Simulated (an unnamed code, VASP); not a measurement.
## Se in VASP and in the unnamed code

```
Se
1.0
     4.21935    0.00000    0.00000
    -2.10967    3.65406    0.00000
     0.00000    0.00000    6.96193
Se
4
Direct
  0.33333 0.66667 0.43750
  0.66667 0.33333 0.93750
  0.66667 0.33333 0.56250
  0.33333 0.66667 0.06250
```

Alike in both runs: task relaxation of cell and atoms; functional r2SCAN; k mesh 6 × 6 × 4; occupations gaussian, width 0.1 eV; no spin polarisation.

```csv
,VASP,unnamed code
version,VASP 6.6.1,unnamed code
potentials or method,"VASP PAW PBE potentials, release 64 (Se), cutoff 600 eV","scalar-relativistic, plane waves, PAW"
valence electrons in the cell,24,64
```

The unnamed code gave:

* gap on the k mesh at the Fermi level, each at its own relaxed structure (eV): none
* relaxed volume (Å³/atom): 36.17
* relaxed cell length with the largest relative difference (Å): 9.095

Task: Estimate VASP's values.

Result: gap on the k mesh at the Fermi level, each at its own relaxed structure (eV): none; relaxed volume (Å³/atom): 37.80; relaxed cell length with the largest relative difference (Å): 9.538.

VASP's potentials were made for PBE, not for r2SCAN. A gap of «none» marks a metal or a gap that the smearing closes. VASP's potentials hold 24 valence electrons a cell and the unnamed code's 64, so a difference there can come from the potentials and not from the codes.

Noted on VASP's run: the volume moved by over 15 %; too few bands were computed for a metal, which may touch its energy and stress.

Checking the settings:

There is a warning in the output of the VASP run above:

```
Your highest band is occupied at some k-points! Unless you are
performing a calculation for an insulator or semiconductor, without
unoccupied bands, you have included TOO FEW BANDS!! Please increase
the parameter NBANDS in file INCAR to ensure that the highest band
is unoccupied at all k-points. It is always recommended to include
a few unoccupied bands to accelerate the convergence of
molecular-dynamics runs (even for insulators or semiconductors),
since the presence of unoccupied bands improves wavefunction
prediction and helps to suppress 'band-crossings'.
```

With 16 bands the highest one wasn't always empty. A run without an empty band can't tell whether further states should be occupied, and if they should, its results are off.

The run was repeated with this line in the INCAR, and nothing else changed:

```
NBANDS = 23
```

The warning no longer appears.

|  | first run | second run |
| --- | --- | --- |
| relaxed volume per atom (Å³) | 37.80 | 37.62 |
| relaxed length of the third cell vector (Å) | 9.538 | 9.479 |

The relaxed cell differs a little between the runs, which may also reflect where each relaxation stopped.

Both runs used VASP 6.6.1, the later one in a build with local bug fixes that don't change this comparison.
